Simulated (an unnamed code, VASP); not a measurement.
# Cross-check of SnO2 between VASP and the unnamed code, part 2 of 3

Aim: how closely do two programs agree when they are given the same cell, functional and k mesh? The cell is taken from a series of runs on this material, whose earlier steps may have relaxed, scaled, displaced or heated it; both programs get it as it stands.

VASP 6.6.1 and the unnamed code.

So far: Set-up; the unnamed code: zone-centre phonons, PBE, pair 1.

## (3) VASP: zone-centre phonons, PBE, pair 1

Level of this step: PBE; plane waves and PAW (Sn_d, O) (VASP).

The same cell, functional and mesh now go to VASP, with its own data sets.

Lines of VASP's logs that name or quote its potential files are left out.

File INCAR:

```
SYSTEM = SnO2
PREC = Accurate
ENCUT = 600
EDIFF = 1E-08
NELM = 120
ISMEAR = 0
SIGMA = 0.01
LREAL = .FALSE.
ALGO = Normal
GGA = PE
NBANDS = 19
LORBIT = 11
LWAVE = .FALSE.
LCHARG = .FALSE.
ISIF = 2
LDIPOL = .TRUE.
IDIPOL = 3
DIPOL = 0.5 0.5 0.353
LVHAR = .TRUE.
IBRION = 8
LASPH = .TRUE.
GGA_COMPAT = .FALSE.
EFERMI = MIDGAP
NELMDL = -8
KPAR = 2
```

File POSCAR:

```
SnO2
1.0
    3.2272770113      0.0000000000      0.0000000000
   -1.6136385057      2.7669548380      0.0000000000
    0.0000000000      0.0000000000     28.3080000000
Sn O
1 2
Direct
    0.0000000000      0.0000000000      0.3532570298
    0.3334513622      0.6669027243      0.3892442242
    0.6665486378      0.3330972757      0.3172698354
```

File KPOINTS:

```
Automatic mesh
0
Gamma
9 9 1
0 0 0
```

The projector-augmented-wave data sets are Sn_d and O (PBE family, release 64).

On the command line:

```sh
$ mpirun -np 2 vasp_std
```

Numbers of over 12 decimals in the logs are rounded to 6 here.

Log:

```text
[banner, memory and clock lines left out]
running    2 mpi-ranks, on    1 nodes
 distrk:  each k-point on    1 cores,    2 groups
 distr:  one band on    1 cores,    1 groups

 POSCAR found type information on POSCAR SnO
 POSCAR found :  2 types and       3 ions
 LDA part: xc-table for (Slater+PW92), standard interpolation
 POSCAR, INCAR and KPOINTS ok, starting setup
 FFT: planning ... GRIDC
 FFT: planning ... GRID_SOFT
 FFT: planning ... GRID
 WAVECAR not read
 entering main loop
       N       E                     dE             d eps       ncg     rms          rms(c)
DAV:   1     0.260413613113E+03    0.26041E+03   -0.12130E+04  1022   0.124E+03
DAV:   2     0.177230211503E+02   -0.24269E+03   -0.23281E+03  1326   0.283E+02
DAV:   3    -0.202218755246E+02   -0.37945E+02   -0.37741E+02  1260   0.136E+02
DAV:   4    -0.211556849973E+02   -0.93381E+00   -0.93333E+00  1328   0.257E+01
DAV:   5    -0.211678063275E+02   -0.12121E-01   -0.12120E-01  1286   0.285E+00
DAV:   6    -0.211683036107E+02   -0.49728E-03   -0.49728E-03  1355   0.506E-01
DAV:   7    -0.211683155607E+02   -0.11950E-04   -0.11950E-04  1399   0.696E-02
DAV:   8    -0.211683156784E+02   -0.11769E-06   -0.11775E-06  1353   0.695E-03    0.107E+01
DAV:   9    -0.181980928941E+02    0.29702E+01   -0.13977E+01  1499   0.602E+01    0.449E+00
DAV:  10    -0.182036812273E+02   -0.55883E-02   -0.76166E-01   977   0.686E+00    0.225E+00
DAV:  11    -0.181835772191E+02    0.20104E-01   -0.76491E-02  1169   0.293E+00    0.736E-01
DAV:  12    -0.181807257478E+02    0.28515E-02   -0.13944E-02  1503   0.188E+00    0.101E-01
DAV:  13    -0.181812889112E+02   -0.56316E-03   -0.20665E-03  1143   0.421E-01    0.385E-02
DAV:  14    -0.181813346100E+02   -0.45699E-04   -0.13506E-04  1446   0.116E-01    0.169E-02
[...]
DAV:  20    -0.181816115639E+02   -0.16214E-04   -0.42656E-07  1203   0.326E-03    0.967E-04
DAV:  21    -0.181816195383E+02   -0.79744E-05   -0.39291E-07  1233   0.428E-03    0.369E-04
DAV:  22    -0.181816211756E+02   -0.16373E-05   -0.18988E-08  1187   0.131E-03    0.175E-04
DAV:  23    -0.181816223106E+02   -0.11350E-05   -0.92091E-09   975   0.623E-04    0.622E-05
DAV:  24    -0.181816228704E+02   -0.55974E-06   -0.57279E-09   979   0.373E-04    0.202E-05
DAV:  25    -0.181816229656E+02   -0.95240E-07   -0.66141E-10  1031   0.151E-04    0.808E-06
DAV:  26    -0.181816229814E+02   -0.15816E-07    0.74394E-11  1159   0.715E-05    0.123E-05
DAV:  27    -0.181816229876E+02   -0.61914E-08    0.88087E-11   875   0.613E-05
   1 F= -.18181623E+02 E0= -.18181623E+02  d E =0.000000E+00
 Linear response reoptimize wavefunctions to high precision
DAV:   1    -0.181816229941E+02   -0.65093E-08    0.11357E-10   893   0.395E-05
DAV:   2    -0.181816229942E+02   -0.50932E-10    0.11649E-10  1101   0.157E-05
 Linear response DOF=           6
 Linear response progress:
  Degree of freedom:   1/  6
       N       E                     dE             d eps       ncg     rms          rms(c)
RMM:   1    -0.199511329453E+00   -0.19951E+00    0.19842E+00  1217   0.178E+01
RMM:   2    -0.206114177014E+00   -0.66028E-02   -0.19178E-02  1732   0.114E+00    0.947E-02
RMM:   3    -0.205828301600E+00    0.28588E-03   -0.14967E-03  1780   0.276E-01    0.533E-02
RMM:   4    -0.205404163544E+00    0.42414E-03   -0.15459E-04  1854   0.943E-02    0.280E-02
RMM:   5    -0.205227339481E+00    0.17682E-03   -0.33218E-05  1849   0.424E-02    0.656E-03
RMM:   6    -0.205214144855E+00    0.13195E-04   -0.48395E-06  2018   0.159E-02    0.196E-03
RMM:   7    -0.205223918931E+00   -0.97741E-05   -0.81615E-07  2027   0.552E-03    0.417E-04
RMM:   8    -0.205224797270E+00   -0.87834E-06   -0.15636E-07  2060   0.209E-03    0.123E-04
RMM:   9    -0.205225474702E+00   -0.67743E-06   -0.12971E-08  2014   0.949E-04    0.361E-05
RMM:  10    -0.205225616280E+00   -0.14158E-06    0.95154E-08  2104   0.482E-04    0.105E-05
RMM:  11    -0.205225649053E+00   -0.32773E-07    0.40558E-08  2104   0.281E-04    0.296E-06
RMM:  12    -0.205225645079E+00    0.39738E-08    0.70134E-08  2069   0.188E-04    0.368E-06
 first order change of Fermi-energy  -0.28781E-05
 force on displaced ion       1 direction 1 : -13.803   0.000   0.000
 Linear response progress:
  Degree of freedom:   2/  6
       N       E                     dE             d eps       ncg     rms          rms(c)
RMM:   1    -0.199301470464E+00   -0.19930E+00    0.19886E+00  1216   0.177E+01
RMM:   2    -0.205966655865E+00   -0.66652E-02   -0.19192E-02  1732   0.114E+00    0.954E-02
RMM:   3    -0.205686934720E+00    0.27972E-03   -0.14930E-03  1779   0.275E-01    0.537E-02
RMM:   4    -0.205273488348E+00    0.41345E-03   -0.15732E-04  1878   0.952E-02    0.286E-02
RMM:   5    -0.205116160877E+00    0.15733E-03   -0.35638E-05  1963   0.443E-02    0.118E-02
RMM:   6    -0.205087188227E+00    0.28973E-04   -0.69808E-06  1987   0.205E-02    0.416E-03
RMM:   7    -0.205091326518E+00   -0.41383E-05   -0.11266E-06  2041   0.724E-03    0.521E-04
RMM:   8    -0.205094669693E+00   -0.33432E-05   -0.20201E-07  2104   0.265E-03    0.205E-04
RMM:   9    -0.205094957769E+00   -0.28808E-06   -0.84215E-08  2047   0.114E-03    0.500E-05
RMM:  10    -0.205094990454E+00   -0.32685E-07    0.36940E-08  2081   0.552E-04    0.443E-05
RMM:  11    -0.205095222842E+00   -0.23239E-06    0.44433E-07  2070   0.320E-04    0.119E-05
[...]
RMM:  14    -0.228937189736E+00    0.92666E-05   -0.15142E-06  1916   0.969E-04    0.141E-04
[...]
RMM:  18    -0.228929341032E+00    0.28628E-06   -0.50633E-07  1937   0.161E-04    0.126E-05
RMM:  19    -0.228929274124E+00    0.66908E-07   -0.26527E-07  1931   0.127E-04    0.114E-06
RMM:  20    -0.228929271656E+00    0.24673E-08   -0.20050E-07  1993   0.894E-05    0.135E-06
RMM:  21    -0.228929293093E+00   -0.21436E-07   -0.64902E-08  1922   0.830E-05    0.439E-07
RMM:  22    -0.228929322079E+00   -0.28986E-07   -0.53596E-08  1937   0.799E-05    0.449E-07
RMM:  23    -0.228929348595E+00   -0.26516E-07   -0.56233E-09  1909   0.796E-05    0.188E-07
RMM:  24    -0.228929371533E+00   -0.22939E-07    0.25026E-08  1929   0.793E-05    0.110E-07
RMM:  25    -0.228929377857E+00   -0.63239E-08   -0.12588E-08  1912   0.786E-05    0.510E-08
 first order change of Fermi-energy   0.27988E+00
 force on displaced ion       1 direction 3 :   0.000  -0.471 -20.431
 Linear response progress:
  Degree of freedom:   4/  6
       N       E                     dE             d eps       ncg     rms          rms(c)
RMM:   1    -0.370565851621E+00   -0.37057E+00    0.23901E-01  3346   0.404E+00
RMM:   2    -0.355624237613E+00    0.14942E-01   -0.10640E-02  2645   0.114E+00    0.155E-01
RMM:   3    -0.357642375399E+00   -0.20181E-02   -0.15675E-03  2817   0.305E-01    0.838E-02
[... 3 lines left out ...]
RMM:   7    -0.359226964170E+00   -0.29957E-04   -0.58654E-07  3163   0.535E-03    0.862E-04
RMM:   8    -0.359218236838E+00    0.87273E-05   -0.92785E-08  3212   0.211E-03    0.151E-04
RMM:   9    -0.359218859530E+00   -0.62269E-06   -0.27117E-07  3359   0.669E-04    0.724E-05
RMM:  10    -0.359219675240E+00   -0.81571E-06    0.11206E-07  3277   0.269E-04    0.170E-05
RMM:  11    -0.359219735733E+00   -0.60493E-07    0.41950E-08  3318   0.123E-04    0.581E-06
RMM:  12    -0.359219783495E+00   -0.47762E-07    0.30837E-08  3329   0.815E-05    0.239E-06
RMM:  13    -0.359219770827E+00    0.12669E-07    0.90945E-08  3291   0.629E-05    0.527E-07
RMM:  14    -0.359219772970E+00   -0.21434E-08   -0.20912E-08  2995   0.591E-05    0.250E-07
 first order change of Fermi-energy   0.16204E-03
 force on displaced ion       2 direction 1 :  -8.943  -0.005   0.002
 Linear response progress:
  Degree of freedom:   5/  6
       N       E                     dE             d eps       ncg     rms          rms(c)
RMM:   1    -0.368799962132E+00   -0.36880E+00    0.25425E-01  2053   0.406E+00
RMM:   2    -0.355454947717E+00    0.13345E-01   -0.10619E-02  1604   0.113E+00    0.156E-01
RMM:   3    -0.357476425012E+00   -0.20215E-02   -0.15282E-03  1725   0.301E-01    0.841E-02
[... 9 lines left out ...]
RMM:  13    -0.359064591732E+00    0.27858E-07   -0.80626E-09  1992   0.718E-05    0.188E-06
RMM:  14    -0.359064612216E+00   -0.20484E-07   -0.13973E-08  1949   0.641E-05    0.106E-06
RMM:  15    -0.359064608483E+00    0.37327E-08   -0.17263E-08  1883   0.633E-05    0.825E-07
 first order change of Fermi-energy   0.19489E+00
 force on displaced ion       2 direction 2 :   0.000  -9.272  -0.183
 Linear response progress:
  Degree of freedom:   6/  6
       N       E                     dE             d eps       ncg     rms          rms(c)
RMM:   1    -0.409059646815E+00   -0.40906E+00    0.22494E-01  2162   0.435E+00
RMM:   2    -0.387450997926E+00    0.21609E-01   -0.20595E-02  1844   0.109E+00    0.261E-01
RMM:   3    -0.387941195673E+00   -0.49020E-03   -0.65426E-03  1766   0.466E-01    0.142E-01
RMM:   4    -0.387947727374E+00   -0.65317E-05   -0.77485E-04  1799   0.193E-01    0.531E-02
RMM:   5    -0.388584513962E+00   -0.63679E-03   -0.14693E-04  1818   0.812E-02    0.168E-02
RMM:   6    -0.388754069101E+00   -0.16956E-03   -0.16779E-05  1928   0.284E-02    0.649E-03
RMM:   7    -0.388716076288E+00    0.37993E-04   -0.32669E-06  1799   0.118E-02    0.234E-03
RMM:   8    -0.388726477315E+00   -0.10401E-04   -0.82785E-07  1915   0.499E-03    0.114E-03
RMM:   9    -0.388748314035E+00   -0.21837E-04   -0.18979E-06  1835   0.453E-03    0.632E-04
RMM:  10    -0.388752838064E+00   -0.45240E-05   -0.52069E-07  1974   0.186E-03    0.420E-04
RMM:  11    -0.388752806836E+00    0.31227E-07   -0.68391E-07  1851   0.177E-03    0.177E-04
RMM:  12    -0.388750837783E+00    0.19691E-05   -0.31675E-07  2001   0.717E-04    0.139E-04
RMM:  13    -0.388746593590E+00    0.42442E-05   -0.17078E-06  1890   0.726E-04    0.576E-05
RMM:  14    -0.388744070929E+00    0.25227E-05   -0.10881E-06  1925   0.364E-04    0.403E-05
[...]
RMM:  18    -0.388740317503E+00    0.19015E-06    0.78973E-08  1969   0.112E-04    0.305E-06
RMM:  19    -0.388740341897E+00   -0.24394E-07   -0.16822E-07  2024   0.949E-05    0.162E-06
RMM:  20    -0.388740416684E+00   -0.74787E-07   -0.31525E-07  1949   0.892E-05    0.107E-06
RMM:  21    -0.388740472440E+00   -0.55756E-07   -0.12401E-07  2011   0.796E-05    0.496E-07
RMM:  22    -0.388740509022E+00   -0.36582E-07   -0.15044E-07  2003   0.737E-05    0.281E-07
RMM:  23    -0.388740528310E+00   -0.19288E-07   -0.36314E-07  1939   0.724E-05    0.134E-07
RMM:  24    -0.388740535550E+00   -0.72404E-08   -0.14141E-07  1882   0.721E-05    0.117E-07
RMM:  25    -0.388740539094E+00   -0.35435E-08   -0.23667E-07  1863   0.718E-05    0.581E-08
 first order change of Fermi-energy  -0.17198E+01
 force on displaced ion       2 direction 3 :   0.000  -0.198 -14.668
 Linear response finished
```

Parts of OUTCAR (step 3):

```text
ion  position               nearest neighbor table
   1  0.000  0.000  0.353-   2 2.11   3 2.11   3 2.12   2 2.12   2 2.12   3 2.12
   2  0.333  0.667  0.389-   1 2.11   1 2.12   1 2.12
   3  0.667  0.333  0.317-   1 2.11   1 2.12   1 2.12

  LATTYP: Found a base centered orthorhombic cell.
 ALAT       =     3.2272770113
 B/A-ratio  =     1.7147302995
 C/A-ratio  =     8.7714813141

 Subroutine GETGRP returns: Found  4 space group operations
 (whereof  2 operations were pure point group operations)

The static configuration has the point symmetry C_1h.
 The point group associated with its full space group is C_2h.

 Found     25 irreducible k-points:

   k-points           NKPTS =     25   k-points in BZ     NKDIM =     25   number of bands    NBANDS=     19

   dimension x,y,z NGX =    28 NGY =   28 NGZ =  240
   dimension x,y,z NGXF=    56 NGYF=   56 NGZF=  480

   ENCUT  =  600.0 eV  44.10 Ry    6.64 a.u.   6.45  6.40 56.54*2*pi/ulx,y,z

   NELECT =      26.0000    total number of electrons

 k-points in reciprocal lattice and weights: Automatic mesh
   0.00000000  0.00000000  0.00000000       0.012
   0.11111111 -0.00000000  0.00000000       0.049
   0.22222222 -0.00000000  0.00000000       0.049
   0.33333333 -0.00000000  0.00000000       0.049
   0.44444444 -0.00000000  0.00000000       0.049
   0.00000000  0.11111111  0.00000000       0.025
   0.11111111  0.11111111  0.00000000       0.049
   0.22222222  0.11111111  0.00000000       0.049
   0.33333333  0.11111111  0.00000000       0.049
[...]
0.00000000  0.44444444  0.00000000       0.025
   0.11111111  0.44444444  0.00000000       0.025

 dipolmoment           0.000000      0.000000      0.000000 electrons x Angstroem

 average (electrostatic) potential at core
       1-111.4645       2 -79.7353       3 -79.7353

  Total        0.3808727      0.9046062      0.0281414     -0.0000000      0.0041360     -0.0000000
  in kB        2.4140312      5.7335372      0.1783645     -0.0000000      0.0262145     -0.0000000
  external PRESSURE =       2.7753110 kB  Pullay stress =       0.0000000 kB

  energy-cutoff  :      600.00
  volume of cell :      252.78
      direct lattice vectors                 reciprocal lattice vectors
     3.227277011  0.000000000  0.000000000     0.309858744  0.180704070  0.000000000
    -1.613638506  2.766954838  0.000000000     0.000000000  0.361408139  0.000000000
     0.000000000  0.000000000 28.308000000     0.000000000  0.000000000  0.035325703

 POSITION                                       TOTAL-FORCE (eV/Angst)
 -----------------------------------------------------------------------------------
      0.00000      0.00000     10.00000         0.000000      0.000000      0.000000
      0.00000      1.84529     11.01873        -0.000000      0.002127      0.056328
      1.61364      0.92167      8.98127         0.000000     -0.002127     -0.056328
 -----------------------------------------------------------------------------------
    total drift:                               -0.000000      0.000000      0.000085

 Eigenvectors and eigenvalues of the dynamical matrix
 ----------------------------------------------------

   1 f  =   16.853697 THz   105.894902 2PiTHz  562.178823 cm-1    69.701259 meV
             X         Y         Z           dx          dy          dz
      0.000000  0.000000 10.000000     0.000000   -0.015991   -0.391181
      0.000000  1.845290 11.018725    -0.000000    0.021748    0.650298
      1.613639  0.921665  8.981275    -0.000000    0.021748    0.650298

   2 f  =   14.424759 THz    90.633435 2PiTHz  481.158173 cm-1    59.655983 meV
             X         Y         Z           dx          dy          dz
      0.000000  0.000000 10.000000    -0.000000   -0.000000   -0.000000
      0.000000  1.845290 11.018725    -0.000000    0.036376    0.706171
      1.613639  0.921665  8.981275     0.000000   -0.036376   -0.706171

   3 f  =   13.100151 THz    82.310679 2PiTHz  436.974015 cm-1    54.177849 meV
             X         Y         Z           dx          dy          dz
      0.000000  0.000000 10.000000     0.000000    0.000000   -0.000000
      0.000000  1.845290 11.018725    -0.000000    0.706171   -0.036376
      1.613639  0.921665  8.981275     0.000000   -0.706171    0.036376

   4 f  =   12.946520 THz    81.345386 2PiTHz  431.849432 cm-1    53.542482 meV
             X         Y         Z           dx          dy          dz
      0.000000  0.000000 10.000000    -0.000000   -0.000000   -0.000000
      0.000000  1.845290 11.018725     0.707107    0.000000   -0.000000
      1.613639  0.921665  8.981275    -0.707107   -0.000000    0.000000

   5 f  =   11.894980 THz    74.738366 2PiTHz  396.773838 cm-1    49.193664 meV
             X         Y         Z           dx          dy          dz
      0.000000  0.000000 10.000000    -0.000000    0.460800   -0.011903
      0.000000  1.845290 11.018725     0.000000   -0.627080    0.023057
      1.613639  0.921665  8.981275     0.000000   -0.627080    0.023057

   6 f  =   11.576552 THz    72.737621 2PiTHz  386.152205 cm-1    47.876750 meV
             X         Y         Z           dx          dy          dz
      0.000000  0.000000 10.000000    -0.460476   -0.000000    0.000000
      0.000000  1.845290 11.018725     0.627679    0.000000   -0.000000
      1.613639  0.921665  8.981275     0.627679    0.000000   -0.000000

   7 f/i=    0.003853 THz     0.024207 2PiTHz    0.128509 cm-1     0.015933 meV
             X         Y         Z           dx          dy          dz
      0.000000  0.000000 10.000000     0.000000    0.887359    0.000126
      0.000000  1.845290 11.018725     0.000000    0.326032    0.000045
      1.613639  0.921665  8.981275     0.000000    0.326032    0.000045

   8 f/i=    0.004109 THz     0.025817 2PiTHz    0.137058 cm-1     0.016993 meV
             X         Y         Z           dx          dy          dz
      0.000000  0.000000 10.000000     0.887672   -0.000000   -0.000000
      0.000000  1.845290 11.018725     0.325606   -0.000000   -0.000000
      1.613639  0.921665  8.981275     0.325606   -0.000000   -0.000000

   9 f/i=    1.295818 THz     8.141866 2PiTHz   43.223844 cm-1     5.359071 meV
             X         Y         Z           dx          dy          dz
      0.000000  0.000000 10.000000    -0.000000   -0.000959    0.920237
      0.000000  1.845290 11.018725    -0.000000    0.001089    0.276732
      1.613639  0.921665  8.981275    -0.000000    0.001089    0.276732

 ELASTIC MODULI CONTR FROM IONIC RELAXATION (kBar)
 Direction    XX          YY          ZZ          XY          YZ          ZX
 --------------------------------------------------------------------------------
 XX        -157.1578   -157.7292   -202.4479      0.0000      8.8020     -0.0000
 YY        -157.7292   -163.2679   -205.4323      0.0000    -19.0325      0.0000
 ZZ        -202.4479   -205.4323   -261.8080      0.0000     -1.2797      0.0000
 XY           0.0000      0.0000      0.0000     -1.4821      0.0000     14.2947
 YZ           8.8020    -19.0325     -1.2797      0.0000   -156.8865      0.0000
 ZX          -0.0000      0.0000      0.0000     14.2947      0.0000   -137.8704
 --------------------------------------------------------------------------------

 vacuum level on the upper side and lower side of the slab         1.978         1.978
```

The gap is read on the k-mesh alone, so it is an upper bound where the band edges lie off the mesh. Energies printed during the response cycles are not total energies of the cell.

## (4) Comparison

Known differences besides the potentials themselves: fixed occupations in the unnamed code, narrow Gaussian smearing in VASP; the unnamed code cuts the interaction across the vacuum, VASP repeats the sheet with a dipole correction (LDIPOL); the cutoff is 420 eV in the unnamed code and 600 eV in VASP. Total energies have different zeros and are not compared.

Both answers:

```tsv
quantity	unnamed code	VASP	difference
frequency 1 of the sorted lists (cm⁻¹)	0.0	-43.2	+43.2
```

That frequency is where the two lists differ most. Here are all the zone-centre modes by rising frequency (cm⁻¹; imaginary ones negative). Three are rigid translations and should lie at zero:

```tsv
program	modes
unnamed code	0.0, 0.0, 0.0, 381.1, 391.6, 428.5, 433.7, 478.7, 531.2
VASP	-43.2, -0.1, -0.1, 386.2, 396.8, 431.8, 437.0, 481.2, 562.2
```

Not compared: the zone-centre modes one by one (VASP has an acoustic mode far from zero). Where the cell holds vacuum, a pressure given here is an average over it and none of the material.

## A fault in the set-up: the dipole correction in a response run

The input of VASP's phonon run in step 3 combines linear response (IBRION = 8) with the dipole correction (LDIPOL). VASP doesn't warn of that, but in this version the combination can spoil the modes that move atoms along the normal. The modes show it: a free slab can be moved in any direction at no cost, so three of them must be zero, yet only two lie within 10 cm⁻¹ of zero.

The rerun leaves the dipole correction out. Changes to INCAR:

```diff
-LDIPOL = .TRUE.
-IDIPOL = 3
-DIPOL = 0.5 0.5 0.353
-LVHAR = .TRUE.
-KPAR = 2
+KPAR = 8
```

KPAR shares the k points among the ranks. The runs side by side:

| run | LDIPOL |
| --- | --- |
| first run | on |
| rerun | off |
| finite displacements | on |

The modes in cm⁻¹, with imaginary ones negative and each column sorted, so that a row need not be the same vibration throughout:

| no. | first run | rerun | finite displacements | unnamed code, unchanged |
| --- | --- | --- | --- | --- |
| 1 | -43.2 | -0.1 | -0.1 | 0.0 |
| 2 | -0.1 | -0.1 | 0.0 | 0.0 |
| 3 | -0.1 | -0.1 | 0.0 | 0.0 |
| 4 | 386.2 | 386.1 | 386.3 | 381.1 |
| 5 | 396.8 | 396.7 | 396.7 | 391.6 |
| 6 | 431.8 | 431.8 | 431.7 | 428.5 |
| 7 | 437.0 | 437.0 | 436.9 | 433.7 |
| 8 | 481.2 | 479.3 | 479.1 | 478.7 |
| 9 | 562.2 | 529.0 | 533.3 | 531.2 |

Finite displacements (IBRION = 6) are an independent check, and do work with the dipole correction. Row by row, the rerun and that check differ by at most 4.3 cm⁻¹. The first run was on 2 MPI ranks of Intel Xeon Platinum 8375C at 2.90GHz (Ice Lake), shared host. The new runs used another build of VASP 6.6.1, on 8 MPI ranks of AMD EPYC (Zen 3) in a virtual machine, shared host.

Row by row, the first run and the rerun differ most at no. 1 (-43.2 against -0.1 cm⁻¹) and no. 9 (562.2 against 529.0 cm⁻¹). Row by row, the rerun and the unnamed code differ by at most 5.1 cm⁻¹. These values supersede the first ones. Other numbers and conclusions above still rest on the first settings, and may be off too.

(Continued in part 3 of 3.)

[Lines on the potential files, build, host, timing and source positions are cut from VASP's logs without a mark.]

[Logs are printed without paths, hosts, clocks, repeated set-up lines and the standing remarks that a program may print on its own settings, such as how far it seeks lower states.]

[Hosts, paths, dates, database ids (printed as entryN), source tags and the programs' standing remarks are cut or masked in the printed files.]

[VASP runs that did not converge can be left out without a line of their own.]
